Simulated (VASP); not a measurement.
# How thick must a slab of Ru(0001) be?, part 5 of 7 (continued)

How many layers does a slab of Ru(0001) need before surface energy, work function and relaxation settle?

VASP 6.6.1; PBE; plane waves and PAW (Ru).

So far. Step 12 (Surface relaxation, layers 8): The run ended after 12 ionic steps, 0.066 eV below its first step, once the forces on the free atoms met EDIFFG = -0.01. Step 13 (The vacuum level, layers 8): The vacuum level lies 4.96 eV above the Fermi level at the upper face; both faces agree, as the slab has next to no dipole.

## (16) Surface relaxation, layers 10

System of this step: Ru(0001). The cell holds 10 atoms: 10 Ru. Its edges and angles: a = 2.717 Å, b = 2.717 Å, c = 34.235 Å, α = 90.0°, β = 90.0°, γ = 60.0°. It derives from Ru. 10 layers of hcp Ru, cut at this functional's lattice. Vacuum lies along c.

Input file INCAR:

```
SYSTEM = Ru
PREC = Normal
ENCUT = 320
EDIFF = 1E-06
NELM = 120
ISMEAR = 1
SIGMA = 0.15
LREAL = .FALSE.
ALGO = Fast
GGA = PE
NBANDS = 50
LASPH = .TRUE.
LORBIT = 11
LWAVE = .FALSE.
LCHARG = .FALSE.
KPAR = 4
IBRION = 2
NSW = 50
ISIF = 2
EDIFFG = -0.01
POTIM = 0.4
MAXMIX = 40
```

Input file POSCAR:

```
Ru
1.0
    2.7165857857      0.0000000000      0.0000000000
    1.3582928928      2.3526323020      0.0000000000
    0.0000000000      0.0000000000     34.2352895739
Ru
10
Direct
    0.6666666700      0.6666666700      0.2190721900
    0.0000000000      0.0000000000      0.2815006000
    0.6666666700      0.6666666700      0.3439290000
    0.0000000000      0.0000000000      0.4063574000
    0.6666666700      0.6666666700      0.4687858000
    0.0000000000      0.0000000000      0.5312142000
    0.6666666700      0.6666666700      0.5936426000
    0.0000000000      0.0000000000      0.6560710000
    0.6666666700      0.6666666700      0.7184994000
    0.0000000000      0.0000000000      0.7809278100
```

KPOINTS is that of step 15.

Run with:

```
$ mpirun -np 4 vasp_std
```

The log of the run:

```text
[banner, memory and clock lines left out]
running    4 mpi-ranks, on    1 nodes
[...]
LDA part: xc-table for (Slater+PW92), standard interpolation
 POSCAR, INCAR and KPOINTS ok, starting setup
[...]
entering main loop
       N       E                     dE             d eps       ncg     rms          rms(c)
DAV:   1     0.380579544234E+03    0.38058E+03   -0.28402E+04  2756   0.990E+02
DAV:   2    -0.656818791524E+02   -0.44626E+03   -0.41482E+03  2980   0.258E+02
DAV:   3    -0.954698362421E+02   -0.29788E+02   -0.28290E+02  4078   0.563E+01
DAV:   4    -0.971974111085E+02   -0.17276E+01   -0.16223E+01  3574   0.122E+01
[...]
RMM:  31    -0.903862965967E+02   -0.61271E-05    0.47478E-06  1641   0.265E-03    0.117E-03
RMM:  32    -0.903863012844E+02   -0.46877E-05    0.56856E-06  1443   0.184E-03    0.705E-04
RMM:  33    -0.903863018230E+02   -0.53859E-06    0.56094E-06   914   0.120E-03
   1 F= -.90386302E+02 E0= -.90384687E+02  d E =-.903863E+02
[... from here on, the cycles between the ionic steps are left out ...]
   2 F= -.90452113E+02 E0= -.90451825E+02  d E =-.658117E-01
   3 F= -.90458640E+02 E0= -.90458698E+02  d E =-.723377E-01
   4 F= -.90461816E+02 E0= -.90461685E+02  d E =-.317636E-02
   5 F= -.90462707E+02 E0= -.90462423E+02  d E =-.406779E-02
   6 F= -.90462714E+02 E0= -.90462417E+02  d E =-.407465E-02
   7 F= -.90463182E+02 E0= -.90462821E+02  d E =-.467689E-03
   8 F= -.90463226E+02 E0= -.90462844E+02  d E =-.512112E-03
   9 F= -.90463280E+02 E0= -.90462904E+02  d E =-.533087E-04
 trial-energy change:   -0.000053  1 .order   -0.000052   -0.000075   -0.000029
 step:   2.2192(harm=  2.2192)  dis= 0.00158  next Energy=   -90.463287 (dE=-0.610E-04)
 reached required accuracy - stopping structural energy minimisation
```

Wall time 3.9 min (4 MPI ranks); peak memory 0.79 GiB; 15 min of CPU time.

Parts of OUTCAR (step 16):

```text
  Total       -3.6792858     -3.6792858     -0.8129129      0.0000000      0.0000000      0.0000000
  in kB      -26.9415525    -26.9415525     -5.9525505      0.0000000      0.0000000      0.0000000
  external PRESSURE =     -19.9452185 kB  Pullay stress =       0.0000000 kB

 POSITION                                       TOTAL-FORCE (eV/Angst)
 -----------------------------------------------------------------------------------
      2.71659      1.56842      7.55478         0.000000      0.000000      0.008912
      0.00000      0.00000      9.60571        -0.000000     -0.000000      0.008450
      2.71659      1.56842     11.74957         0.000000      0.000000      0.007491
      0.00000      0.00000     13.91077        -0.000000     -0.000000      0.004463
      2.71659      1.56842     16.04978        -0.000000     -0.000000      0.000793
      0.00000      0.00000     18.18551         0.000000      0.000000     -0.000793
      2.71659      1.56842     20.32452         0.000000     -0.000000     -0.004463
      2.71659      0.00000     22.48572        -0.000000      0.000000     -0.007491
      2.71659      1.56842     24.62958         0.000000      0.000000     -0.008450
      4.07488      2.35263     26.68051        -0.000000      0.000000     -0.008912
 -----------------------------------------------------------------------------------
    total drift:                               -0.000003     -0.000002      0.000000

  FREE ENERGIE OF THE ION-ELECTRON SYSTEM (eV)
  ---------------------------------------------------
  free  energy   TOTEN  =       -90.4632796327 eV

  energy  without entropy=      -90.4621532826  energy(sigma->0) =      -90.46290418

[... 1 part as in an earlier step ...]

[... 3 further parts left out ...]
[key lines of the parts left out:]
E-fermi :   5.9494
```

The run ended after 9 ionic steps, 0.077 eV below its first step, once the forces on the free atoms met EDIFFG = -0.01.

The program warns that the highest band is occupied in this run, so too few bands may distort its numbers.

## (17) The vacuum level, layers 10

Changes to INCAR since step 16:

```diff
@@ -16,7 +16,6 @@
 KPAR = 4
-IBRION = 2
-NSW = 50
-ISIF = 2
-EDIFFG = -0.01
-POTIM = 0.4
-MAXMIX = 40
+IDIPOL = 3
+LDIPOL = .TRUE.
+DIPOL = 0.5 0.5 0.5
+LVHAR = .TRUE.
+LVACPOTAV = .TRUE.
```

Input file POSCAR:

```
Ru
1.0
    2.7165857857      0.0000000000      0.0000000000
    1.3582928928      2.3526323020      0.0000000000
    0.0000000000      0.0000000000     34.2352895739
Ru
10
Direct
    0.6666666700      0.6666666700      0.2206724152
    0.0000000000      0.0000000000      0.2805792509
    0.6666666700      0.6666666700      0.3432004649
    0.0000000000      0.0000000000      0.4063284771
    0.6666666700      0.6666666700      0.4688079516
    0.0000000000      0.0000000000      0.5311920484
    0.6666666700      0.6666666700      0.5936715229
    0.0000000000      0.0000000000      0.6567995351
    0.6666666700      0.6666666700      0.7194207491
    0.0000000000      0.0000000000      0.7793275848
```

KPOINTS is that of step 16.

Run with:

```
$ mpirun -np 4 vasp_std
```

The log of the run:

```text
[... set-up lines as in an earlier step ...]
 entering main loop
       N       E                     dE             d eps       ncg     rms          rms(c)
DAV:   1     0.382400725753E+03    0.38240E+03   -0.28435E+04  2756   0.990E+02
DAV:   2    -0.657304933886E+02   -0.44813E+03   -0.41620E+03  2984   0.259E+02
DAV:   3    -0.955415362898E+02   -0.29811E+02   -0.28348E+02  4040   0.565E+01
DAV:   4    -0.972506755659E+02   -0.17091E+01   -0.16088E+01  3624   0.122E+01
[...]
RMM:  31    -0.904632841649E+02   -0.62531E-05    0.18586E-07  1611   0.242E-03    0.197E-03
RMM:  32    -0.904632857492E+02   -0.15843E-05   -0.13093E-08  1014   0.135E-03    0.792E-04
RMM:  33    -0.904632865758E+02   -0.82660E-06    0.46348E-07   868   0.123E-03
 [... a notice as in an earlier step ...]

 [... a notice as in an earlier step ...]

   1 F= -.90463287E+02 E0= -.90462885E+02  d E =-.120331E-02
```

Elapsed: 86 s, on 4 MPI ranks; peak memory 0.74 GiB.

Parts of OUTCAR (step 17):

```text
  Total       -3.6779087     -3.6779087     -0.8133351      0.0000000      0.0000000      0.0000000
  in kB      -26.9314688    -26.9314688     -5.9556421      0.0000000      0.0000000      0.0000000
  external PRESSURE =     -19.9395266 kB  Pullay stress =       0.0000000 kB

 POSITION                                       TOTAL-FORCE (eV/Angst)
 -----------------------------------------------------------------------------------
      2.71659      1.56842      7.55478         0.000000      0.000000      0.008883
      0.00000      0.00000      9.60571         0.000000      0.000000      0.008383
      2.71659      1.56842     11.74957         0.000000     -0.000000      0.008058
      0.00000      0.00000     13.91077         0.000000      0.000000      0.004096
      2.71659      1.56842     16.04978         0.000000      0.000000      0.000453
      0.00000      0.00000     18.18551         0.000000     -0.000000     -0.000453
      2.71659      1.56842     20.32452        -0.000000     -0.000000     -0.004096
      0.00000      0.00000     22.48572         0.000000      0.000000     -0.008058
      2.71659      1.56842     24.62958        -0.000000     -0.000000     -0.008383
      0.00000      0.00000     26.68051        -0.000000     -0.000000     -0.008883
 -----------------------------------------------------------------------------------
    total drift:                               -0.000003     -0.000002      0.000000

  FREE ENERGIE OF THE ION-ELECTRON SYSTEM (eV)
  ---------------------------------------------------
  free  energy   TOTEN  =       -90.4632865758 eV

  energy  without entropy=      -90.4620832682  energy(sigma->0) =      -90.46288547

[... 2 parts as in an earlier step ...]

[... 1 further part left out ...]
[key lines of the parts left out:]
E-fermi :   5.9494
```

The planar average of the electrostatic potential oscillates, so the rows of the table below give means over windows of 2.17 Å about each position, cut where the curve ends. Its maxima inside the range that stand out by 2 % of the span (Å: eV): 8.6: -3.00, 10.7: -1.93, 12.8: -1.63, 14.9: -1.81, 17.1: -1.82, 19.3: -1.81, 21.5: -1.63, 23.5: -1.93, 25.7: -3.00. Its minima: 7.5: -21.4, 9.6: -21.9, 11.8: -21.7, 13.9: -21.7, 16.1: -21.6, 18.1: -21.6, 20.3: -21.7, 22.5: -21.7, 24.6: -21.9, 26.7: -21.4.

Zero at the Fermi level. Table of planar average of the electrostatic potential by height; means over each step:

```csv
height (Å),planar average of the electrostatic potential (eV)
1.08,4.97
3.25,4.96
5.42,4.16
7.59,-12.0
9.77,-12.5
11.93,-12.2
14.11,-12.3
16.27,-12.3
18.45,-12.3
20.62,-12.2
22.79,-12.3
24.95,-12.9
27.12,-10.3
29.30,4.72
31.46,4.96
33.63,4.97
```

The program warns that the highest band is occupied in this run, so too few bands may distort its numbers.

The vacuum level lies 4.96 eV above the Fermi level at the upper face; both faces agree, as the slab has next to no dipole.

The program found no field-free point at its default tolerance, but its printed level agrees with the flat part of the planar average.

## Rerun: too few bands

Step 14, named below, is in an earlier part.

The log of the relaxation in step 14 has this warning:

```text
|               ----> ADVICE to this user running VASP <----                  |
|     Your highest band is occupied at some k-points! Unless you are          |
|     performing a calculation for an insulator or semiconductor, without     |
|     unoccupied bands, you have included TOO FEW BANDS!! Please increase     |
|     the parameter NBANDS in file INCAR to ensure that the highest band      |
|     is unoccupied at all k-points. It is always recommended to include      |
|     a few unoccupied bands to accelerate the convergence of                 |
|     molecular-dynamics runs (even for insulators or semiconductors),        |
|     since the presence of unoccupied bands improves wavefunction            |
|     prediction and helps to suppress 'band-crossings'.                      |
```

With 45 bands, the top one holds electrons at some k points. With no empty band above it, the run can't tell whether further states should hold some too. If they should, the Fermi level and all that follows from it are off.

The rerun has more bands. Changes to INCAR:

```diff
-NBANDS = 45
+NBANDS = 72
```

Before and after:

| run | bands | energy (eV) | Fermi energy (eV) | wall time |
| --- | --- | --- | --- | --- |
| first run | 45 | -81.1915 | 5.512 | 4.4 min |
| the same again | 45 | -81.1915 | 5.512 | 3 min |
| test | 64 | -81.1915 | 5.512 | 4.1 min |
| rerun | 72 | -81.1915 | 5.511 | 4.6 min |

The last two rows agree within 0.001 eV, so these results are converged in this setting to about that. The warning on the bands is gone from the rerun's log. The first run was on 4 MPI ranks of AMD EPYC 7R43 (Zen 3), shared host. The new runs used another build of VASP 6.6.1, on 4 MPI ranks of AMD EPYC (Zen 4) in a virtual machine, shared host.

The Fermi energy goes from 5.512 to 5.511 eV. The other numbers above are still those of the first settings.

## Rerun: too few bands

The log of the work-function run in step 17 has this warning:

```text
|               ----> ADVICE to this user running VASP <----                  |
|     Your highest band is occupied at some k-points! Unless you are          |
|     performing a calculation for an insulator or semiconductor, without     |
|     unoccupied bands, you have included TOO FEW BANDS!! Please increase     |
|     the parameter NBANDS in file INCAR to ensure that the highest band      |
|     is unoccupied at all k-points. It is always recommended to include      |
|     a few unoccupied bands to accelerate the convergence of                 |
|     molecular-dynamics runs (even for insulators or semiconductors),        |
|     since the presence of unoccupied bands improves wavefunction            |
|     prediction and helps to suppress 'band-crossings'.                      |
```

With 50 bands, the top one holds electrons at some k points. With no empty band above it, the run can't tell whether further states should hold some too. If they should, the Fermi level and all that follows from it are off.

The log of the same run has this warning:

```text
|     Did not find any points to average over, which means that no vacuum     |
|     field-free region was found. Please increase the size of  your cell     |
|     in the dimension of the dipole correction to obtain accurate            |
|     workfunction values.                                                    |
```

Levels are measured from the potential in the vacuum, so it has to be flat there. Widening the vacuum shows whether it was wide enough.

The rerun has more bands and has 16 Å more vacuum, with the slab unchanged. Changes to INCAR:

```diff
-NBANDS = 50
+NBANDS = 80
```

Before and after:

| run | bands | cell height (Å) | work function, upper face (eV) | wall time |
| --- | --- | --- | --- | --- |
| first run | 50 | 34.2 | 4.965 | 86 s |
| the same again | 50 | 34.2 | 4.965 | 69 s |
| test | 64 | 42.2 | 4.966 | 79 s |
| rerun | 80 | 50.2 | 4.967 | 2.3 min |

The last step of the series changes these results by at most 0.001 eV, which is about how well the rerun is converged in these settings. The warning on the bands is gone from the rerun's log. The rerun's log still has the warning on the vacuum. The first run was on 4 MPI ranks of AMD EPYC 7R43 (Zen 3), shared host. The new runs used another build of VASP 6.6.1, on 4 MPI ranks of AMD EPYC (Zen 4) in a virtual machine, shared host.

The work function at the upper face goes from 4.965 to 4.967 eV (0.0 %). The other numbers above are still those of the first settings.

## Mending the failed run

Step 15, named below, is in an earlier part.

The work-function run in step 15 didn't reach self-consistency in the 120 steps that NELM allowed. Late in its longest cycle it stood at:

```text
RMM: 118    -0.811294904395E+02    0.58805E-05    0.58773E-05   225   0.441E-03    0.857E-03
RMM: 119    -0.811294872785E+02    0.31610E-05    0.30750E-05   624   0.454E-03    0.759E-03
RMM: 120    -0.811294817324E+02    0.55460E-05    0.55172E-05   428   0.425E-03
```

VASP says so:

```text
|     The electronic self-consistency was not achieved in the given           |
|     number of steps (NELM). The forces and other quantities evaluated       |
|     might not be reliable so examine the results carefully. If you find     |
|     spurious results, we suggest increasing NELM, if you were close to      |
|     convergence or switching to a different ALGO or adjusting the           |
|     density mixing parameters otherwise.                                    |
```

The new tries, beside the failed run:

| run | outcome | wall time |
| --- | --- | --- |
| first run | not converged after 120 cycles | 2.8 min |
| the same settings | not converged after 120 cycles | 1.9 min |
| Davidson's method in place of the faster RMM-DIIS and more electronic steps | converged after 32 cycles | 49 s |

The first run was on 4 MPI ranks of AMD EPYC 7R43 (Zen 3), shared host. The new runs used another build of VASP 6.6.1, on 4 MPI ranks of AMD EPYC (Zen 3) in a virtual machine, shared host. The input that worked differs from the first in these lines:

```diff
-NELM = 120
+NELM = 400
-ALGO = Fast
+ALGO = Normal
```

Started by `mpirun -np 4 vasp_std`, it ends with:

```text
DAV:  30    -0.811949247322E+02   -0.62204E-05   -0.60178E-07  1386   0.372E-03    0.130E-03
DAV:  31    -0.811949260896E+02   -0.13574E-05   -0.20107E-07  1290   0.193E-03    0.123E-03
DAV:  32    -0.811949267685E+02   -0.67893E-06   -0.96161E-08  1285   0.111E-03
```

Among its results: energy -81.1915 eV; no gap.

[end of part 5 of 7]

[Lines on the potential files, build, host, timing and source positions are cut from VASP's logs without a mark.]

[Logs are printed without paths, hosts, clocks, repeated set-up lines and the standing remarks that a program may print on its own settings, such as how far it seeks lower states.]

[Hosts, paths, dates, database ids (printed as entryN), source tags and the programs' standing remarks are cut or masked in the printed files.]

[Runs that stopped without an error message from VASP are left out.]

[In band tables of VASP the shares of atoms and orbitals are scaled to a sum of 1 inside the atoms' spheres.]
